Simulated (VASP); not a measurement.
# FeGe7 (a cell with a defect) in VASP: relaxation of the atoms with PBE

Aim: the relaxation of the atoms of FeGe7 (a cell with a defect) with PBE.

All numbers are computed with VASP 6.6.1; they aren't measurements. Logs are shortened: lines on timing, memory, paths and dates and some standing lists are left out, and cuts for length are marked.

## (1) Starting point

The cell holds a defect, 8 atoms: a = 5.761 Å, b = 5.761 Å, c = 5.761 Å, α = 90.00°, β = 90.00°, γ = 90.00°.

## (2) Relaxation of the atoms, PBE, collinear spin, ferromagnetic start

File INCAR:

```
ALGO = Normal
AMIX = 0.2
AMIX_MAG = 0.8
BMIX = 1E-4
BMIX_MAG = 1E-4
EDIFF = 1E-6
EDIFFG = -0.025
ENCUT = 450
GGA = PE
IBRION = 2
ICORELEVEL = 1
ISIF = 2
ISMEAR = 1
ISPIN = 2
ISYM = 0
KPAR = 2
LASPH = True
LCHARG = False
LMAXMIX = 4
LORBIT = 11
LREAL = Auto
LWAVE = False
MAGMOM = 4 0 0 0 0 0 0 0
NELM = 150
NSW = 70
PREC = Normal
SIGMA = 0.1
```

File KPOINTS:

```
k-points
0
Gamma
  5 5 5
```

File POSCAR:

```
FeGe7
1.0
    0.0000000000      0.0000000000     -5.7610020000
    0.0000000000     -5.7610020000      0.0000000000
   -5.7610020000      0.0000000000      0.0000000000
Fe Ge
1 7
Direct
    0.5000000000      0.5000000000      0.0000000000
    0.5000000000      0.0000000000      0.5000000000
    0.0000000000      0.5000000000      0.5000000000
    0.0000000000      0.0000000000      0.0000000000
    0.2500000000      0.2500000000      0.7500000000
    0.2500000000      0.7500000000      0.2500000000
    0.7500000000      0.2500000000      0.2500000000
    0.7500000000      0.7500000000      0.7500000000
```

Potentials or basis: VASP PAW PBE potentials, release 64 (Fe, Ge_d).

The run is started by

```bash
cat potpaw_PBE.64/Fe/POTCAR potpaw_PBE.64/Ge_d/POTCAR > POTCAR
mpirun -np 2 vasp_std > vasp.out
```

OUTCAR:

```text
AMIX = 0.2
   AMIX_MAG = 0.8
   EDIFF = 1E-6
   EDIFFG = -0.025
   ENCUT = 450
   GGA = PE
   IBRION = 2
   ISIF = 2
   ISMEAR = 1
   ISPIN = 2
   ISYM = 0
   LASPH = True
   LORBIT = 11
   LREAL = Auto
   NELM = 150
   NSW = 70
   PREC = Normal

 ion  position               nearest neighbor table
   1  0.500  0.500  0.000-   5 2.49   6 2.49   7 2.49   8 2.49
   2  0.500  0.000  0.500-   5 2.49   6 2.49   7 2.49   8 2.49
   3  0.000  0.500  0.500-   5 2.49   6 2.49   7 2.49   8 2.49
   4  0.000  0.000  0.000-   5 2.49   6 2.49   7 2.49   8 2.49
   5  0.250  0.250  0.750-   1 2.49   2 2.49   3 2.49   4 2.49
   6  0.250  0.750  0.250-   1 2.49   2 2.49   3 2.49   4 2.49
   7  0.750  0.250  0.250-   1 2.49   2 2.49   3 2.49   4 2.49
   8  0.750  0.750  0.750-   1 2.49   2 2.49   3 2.49   4 2.49

IMPORTANT INFORMATION: All symmetrisations will be switched off!
NOSYMM: (Re-)initialisation of all symmetry stuff for point group C_1.

----------------------------------------------------------------------------------------

                                     Primitive cell

  volume of cell :     191.2027

  direct lattice vectors                    reciprocal lattice vectors
     0.000000000  0.000000000 -5.761002000     0.000000000  0.000000000 -0.173580915
     0.000000000 -5.761002000  0.000000000     0.000000000 -0.173580915  0.000000000
    -5.761002000  0.000000000  0.000000000    -0.173580915  0.000000000  0.000000000

  length of vectors
     5.761002000  5.761002000  5.761002000     0.173580915  0.173580915  0.173580915

  position of ions in fractional coordinates (direct lattice)
     0.500000000  0.500000000  0.000000000
     0.500000000  0.000000000  0.500000000
     0.000000000  0.500000000  0.500000000
     0.000000000  0.000000000  0.000000000
     0.250000000  0.250000000  0.750000000
     0.250000000  0.750000000  0.250000000
     0.750000000  0.250000000  0.250000000
     0.750000000  0.750000000  0.750000000

  ion indices of the primitive-cell ions
   primitive index   ion index
                 1           1
                 2           2
                 3           3
                 4           4
                 5           5
                 6           6
                 7           7
                 8           8

----------------------------------------------------------------------------------------

 KPOINTS: k-points

Automatic generation of k-mesh.
 Grid dimensions read from file:
 generate k-points for:    5    5    5

 Generating k-lattice:

  Cartesian coordinates                     Fractional coordinates (reciprocal lattice)
     0.000000000  0.000000000 -0.034716183     0.200000000  0.000000000  0.000000000
     0.000000000 -0.034716183  0.000000000     0.000000000  0.200000000  0.000000000
    -0.034716183  0.000000000  0.000000000     0.000000000  0.000000000  0.200000000

  Length of vectors
     0.034716183  0.034716183  0.034716183

  Shift w.r.t. Gamma in fractional coordinates (k-lattice)
     0.000000000  0.000000000  0.000000000

 Subroutine IBZKPT returns following result:
 ===========================================

 Found     63 irreducible k-points:

 Following reciprocal coordinates:
            Coordinates               Weight
  0.000000  0.000000  0.000000      1.000000
  0.200000  0.000000  0.000000      2.000000
  0.000000  0.200000  0.000000      2.000000
  0.000000  0.000000  0.200000      2.000000
  0.400000  0.000000  0.000000      2.000000
  0.000000  0.400000  0.000000      2.000000
[... 16 lines left out ...]
  0.000000 -0.200000  0.400000      2.000000
  0.400000 -0.200000  0.000000      2.000000
 [... further k-points ...]
   k-points           NKPTS =     63   k-points in BZ     NKDIM =     63   number of bands    NBANDS=     65
   number of dos      NEDOS =    301   number of ions     NIONS =      8
   total plane-waves  NPLWV =  27000
   dimension x,y,z NGX =    30 NGY =   30 NGZ =   30
   dimension x,y,z NGXF=    60 NGYF=   60 NGZF=   60
   ions per type =               1   7
   NGX,Y,Z   is equivalent  to a cutoff of   8.66,  8.66,  8.66 a.u.
   NGXF,Y,Z  is equivalent  to a cutoff of  17.31, 17.31, 17.31 a.u.
 SYSTEM =  unknown system
   PREC   = normal    normal or accurate (medium, high low for compatibility)
   ISTART =      0    job   : 0-new  1-cont  2-samecut
   ICHARG =      2    charge: 1-file 2-atom 10-const
   ISPIN  =      2    spin polarized calculation?
   LNONCOLLINEAR =      F non collinear calculations
   LSORBIT =      F    spin-orbit coupling
   LASPH  =      T    aspherical Exc in radial PAW
   ENCUT  =  450.0 eV  33.07 Ry    5.75 a.u.   9.96  9.96  9.96*2*pi/ulx,y,z
   NELM   =    150;   NELMIN=  2; NELMDL= -5     # of ELM steps
   EDIFF  = 0.1E-05   stopping-criterion for ELM
   LREAL  =      T    real-space projection
   EDIFFG = -.3E-01   stopping-criterion for IOM
   NSW    =     70    number of steps for IOM
   IBRION =      2    ionic relax: 0-MD 1-quasi-New 2-CG
   NFREE  =      1    steps in history (QN), initial steepest desc. (CG)
   ISIF   =      2    stress and relaxation
   ISYM   =      0    0-nonsym 1-usesym 2-fastsym
   POTIM  = 0.5000    time-step for ionic-motion
   TEBEG  =    0.0;   TEEND  =   0.0 temperature during run
   PSTRESS=    0.0 pullay stress
   NELECT =     106.0000    total number of electrons
   NUPDOWN=      -1.0000    fix difference up-down
   EMIN   =  10.00;   EMAX   =-10.00  energy-range for DOS
   EFERMI =   0.00;   METHOD = LEGACY
   ISMEAR =     1;   SIGMA  =   0.10  broadening in eV -4-tet -1-fermi 0-gaus
   EFERMI_NEDOS =   21; number of points for ismear=-14 and -15
   IALGO  =     38    algorithm
   IMIX   =      4    mixing-type and parameters
     AMIX     =   0.20;   BMIX     =  0.00
     AMIX_MAG =   0.80;   BMIX_MAG =  0.00
  volume/ion in A,a.u.               =      23.90       161.29
  Fermi-wavevector in a.u.,A,eV,Ry     =   1.344865  2.541427 24.608346  1.808662
  Thomas-Fermi vector in A             =   2.472824
   LORBIT       =     11    0 simple, 1 ext, 2 COOP (PROOUT), +10 PAW based schemes
   GGA     = PE    functional components
   LHFCALC =     F    Hartree Fock is set to
   AEXX    =    0.0000 exact exchange contribution
   IVDW    =     0    specifies the selected vdW correction
   LEPSILON=     F    determine dielectric tensor
   LRPA    =     F    only Hartree local field effects (RPA)
 conjugate gradient relaxation of ions
 spin polarized calculation
 Methfessel and Paxton  Order N= 1 SIGMA  =   0.10
  energy-cutoff  :      450.00
  volume of cell :      191.20
 maximum number of plane-waves:      4158
   NGX = 19   NGY = 19   NGZ = 19

--------------------------------------- Ionic step        1  -------------------------------------------

 number of electron     106.0000813 magnetization       2.3485157

 Free energy of the ion-electron system (eV)
  ---------------------------------------------------
  entropy T*S    EENTRO =        -0.00259293
  ext. energy  EPLUGINS =         0.00000000
  ---------------------------------------------------
  free energy    TOTEN  =       -37.85212802 eV

  energy without entropy =      -37.84953508  energy(sigma->0) =      -37.85126371

------------------------ aborting loop because EDIFF is reached ----------------------------------------

  FORCE on cell =-STRESS in cart. coord.  units (eV):
  Direction    XX          YY          ZZ          XY          YZ          ZX
  --------------------------------------------------------------------------------------
  -------------------------------------------------------------------------------------
  Total       -1.9230539     -1.9219571     -1.9241006     -0.0000137     -0.0000300      0.0000097
  in kB      -16.1141711    -16.1049799    -16.1229416     -0.0001145     -0.0002512      0.0000814
  external PRESSURE =     -16.1140308 kB  Pullay stress =       0.0000000 kB
[... 69 lines left out ...]
  energy  without entropy=      -37.9238573740  energy(sigma->0) =      -37.92402950

--------------------------------------- Ionic step        3  -------------------------------------------

 number of electron     105.9999581 magnetization       2.1290878

 Free energy of the ion-electron system (eV)
  ---------------------------------------------------
  entropy T*S    EENTRO =         0.00152172
  ext. energy  EPLUGINS =         0.00000000
  ---------------------------------------------------
  free energy    TOTEN  =       -37.96771580 eV

  energy without entropy =      -37.96923753  energy(sigma->0) =      -37.96822304

 the core state eigenenergies are
   1-  1s  -6988.3069  2s   -809.2903  2p   -688.0465  3s    -83.2652  3p    -49.3532

   2-  1s -10951.1470  2s  -1362.9347  2p  -1189.8007  3s   -159.8342  3p   -106.9627

   3-  1s -10951.1470  2s  -1362.9348  2p  -1189.8008  3s   -159.8343  3p   -106.9628

   4-  1s -10951.1470  2s  -1362.9347  2p  -1189.8007  3s   -159.8343  3p   -106.9628

   5-  1s -10950.9902  2s  -1362.7881  2p  -1189.6530  3s   -159.6870  3p   -106.8155

   6-  1s -10950.9902  2s  -1362.7881  2p  -1189.6530  3s   -159.6870  3p   -106.8155

   7-  1s -10950.9902  2s  -1362.7881  2p  -1189.6530  3s   -159.6870  3p   -106.8155

   8-  1s -10950.9902  2s  -1362.7881  2p  -1189.6530  3s   -159.6870  3p   -106.8155

 E-fermi :   3.6263     XC(G=0):  -9.6349

 val. band max:        3.6094814962   @ k =   0.4000   0.2000   0.4000
 cond. band min:       3.6676798903   @ k =   0.0000   0.4000   0.4000
 fundamental gap:      0.0581983941
 Fermi energy:         3.6263479334

 spin component 1

 k-point     1 :       0.0000    0.0000    0.0000
  band No.  band energies     occupation
      1     -20.7751      1.00000
      2     -20.7751      1.00000
      3     -20.7751      1.00000
      4     -20.7684      1.00000
      5     -20.7684      1.00000
      6     -20.7684      1.00000
[... 1621 lines left out ...]
     64       8.9155      0.00000
     65       9.1989      0.00000

 [... further k-points ...]

 spin component 2

 k-point     1 :       0.0000    0.0000    0.0000
  band No.  band energies     occupation
      1     -20.7750      1.00000
      2     -20.7750      1.00000
      3     -20.7750      1.00000
      4     -20.7676      1.00000
      5     -20.7675      1.00000
      6     -20.7675      1.00000
[... 1658 lines left out ...]
  FREE ENERGIE OF THE ION-ELECTRON SYSTEM (eV)
  ---------------------------------------------------
  free  energy   TOTEN  =       -37.9677158027 eV

  energy  without entropy=      -37.9692375266  energy(sigma->0) =      -37.96822304

 reached required accuracy - stopping structural energy minimisation

 total charge

# of ion       s       p       d       tot
------------------------------------------
    1        0.458   0.328   6.251   7.037
    2        1.156   1.145  10.011  12.311
    3        1.156   1.145  10.011  12.311
    4        1.156   1.145  10.011  12.311
    5        1.159   1.165  10.012  12.336
    6        1.159   1.165  10.012  12.336
    7        1.159   1.165  10.012  12.336
    8        1.159   1.165  10.012  12.336
--------------------------------------------------
tot          8.559   8.423  76.335  93.317

 magnetization (x)

# of ion       s       p       d       tot
------------------------------------------
    1        0.026   0.007   2.247   2.279
    2        0.005   0.009  -0.002   0.013
    3        0.005   0.009  -0.002   0.013
    4        0.005   0.009  -0.002   0.013
    5       -0.001  -0.064   0.004  -0.062
    6       -0.001  -0.064   0.004  -0.062
    7       -0.001  -0.064   0.004  -0.062
    8       -0.001  -0.064   0.004  -0.062
--------------------------------------------------
tot          0.036  -0.222   2.258   2.072
```

It took 10 min on 2 MPI ranks of Intel Xeon 6975P-C (Granite Rapids), shared host; peak memory 0.72 GiB.

What came out:

```yaml
Free_energy: -37.9677 eV
Energy_gained_by_relaxing: 14.4 meV/atom
Ionic_steps: 3
Pressure_after_relaxing: -2.4 GPa
Largest_force_after_relaxing: 0.004 eV/Å
Band_gap_on_the_k_mesh: none (metal or under the smearing width)
Net_moment: 2.13 μB per cell
Site_moments: Fe +2.28; Ge +0.01, -0.06 μB
Valence_electrons_inside_the_program's_atomic_spheres: Fe 7.04; Ge 12.31, 12.34
```

Forces on the atoms (eV/Å):
```
Fe   0.000  0.000  0.000
Ge   0.000  0.000  0.000
Ge   0.000  0.000  0.000
Ge   0.000  0.000  0.000
Ge  -0.003 -0.003 -0.003
Ge   0.003  0.003 -0.003
Ge   0.003 -0.003  0.003
Ge  -0.003  0.003  0.003
```

The path:
```csv
step,energy change (eV),largest force (eV/Å),pressure (GPa)
1,0.0000,0.6808,-1.61
2,-0.0720,0.4172,-2.05
3,-0.1156,0.0045,-2.37
```

Final structure:
```
Fe Ge
1.0
     0.00000    0.00000   -5.76100
     0.00000   -5.76100    0.00000
    -5.76100    0.00000    0.00000
Fe Ge
1 7
Direct
  0.50000 0.50000 0.00000
  0.50000 0.00000 0.50000
  0.00000 0.50000 0.50000
  0.00000 0.00000 0.00000
  0.25850 0.25850 0.75850
  0.25850 0.74150 0.24150
  0.74150 0.25850 0.24150
  0.74150 0.74150 0.75850
```

Levels at points of the mesh, in eV from the Fermi level:
Spin up:
```tsv
k point	band 52	band 53	band 54	band 55	band 56	band 57
(0.00, 0.00, 0.00)	-1.38	-1.38	0.83	1.63	1.63	1.63
```
Spin down:
```
           k point  band 49  band 50  band 51  band 52  band 53  band 54  band 55  band 56
(0.00, 0.00, 0.00)    -0.81    -0.81    -0.81    -0.58    -0.58     0.83     1.91     1.91
```

Core levels (eV, on the scale of the bands):
| atom | levels |
| --- | --- |
| 1 Fe | 1s -6988.3, 2s -809.3, 2p -688.0, 3s -83.3, 3p -49.4 |
| 2 Ge | 1s -10951.1, 2s -1362.9, 2p -1189.8, 3s -159.8, 3p -107.0 |
| 3 Ge | 1s -10951.1, 2s -1362.9, 2p -1189.8, 3s -159.8, 3p -107.0 |
| 4 Ge | 1s -10951.1, 2s -1362.9, 2p -1189.8, 3s -159.8, 3p -107.0 |
| 5 Ge | 1s -10951.0, 2s -1362.8, 2p -1189.7, 3s -159.7, 3p -106.8 |
| 6 Ge | 1s -10951.0, 2s -1362.8, 2p -1189.7, 3s -159.7, 3p -106.8 |

The «fundamental gap» in VASP's log is the distance between the sampled levels on either side of the Fermi energy, which even a metal has on a finite mesh.

A closer look at the VASP input:

The output of the VASP run above holds a warning:

```
You have a (more or less) 'small supercell' and for smaller cells
it is recommended to use the reciprocal-space projection scheme!
The real-space optimization is not efficient for small cells and it
is also less accurate ...
Therefore, set LREAL=.FALSE. in the INCAR file.
```

LREAL = Auto evaluates the projectors on a real-space grid. That approximation is meant to save time in large cells, and LREAL = .FALSE. avoids its error.

So the calculation was run again with this line in the INCAR, and nothing else changed:

```
LREAL = .FALSE.
```

The warning no longer appears.

|  | first run | second run |
| --- | --- | --- |
| energy per atom, σ → 0 (eV) | -4.7460 | -4.7455 |
| pressure (GPa) | -2.37 | -2.38 |
| size of the cell's net moment (μB) | 2.13 | 2.13 |

Here the values hardly move, which could only be known by checking.

Both runs used VASP 6.6.1, the later one in a build with local bug fixes. The second took 26 min on one core of an Intel Xeon Platinum 8375C, on a shared host.
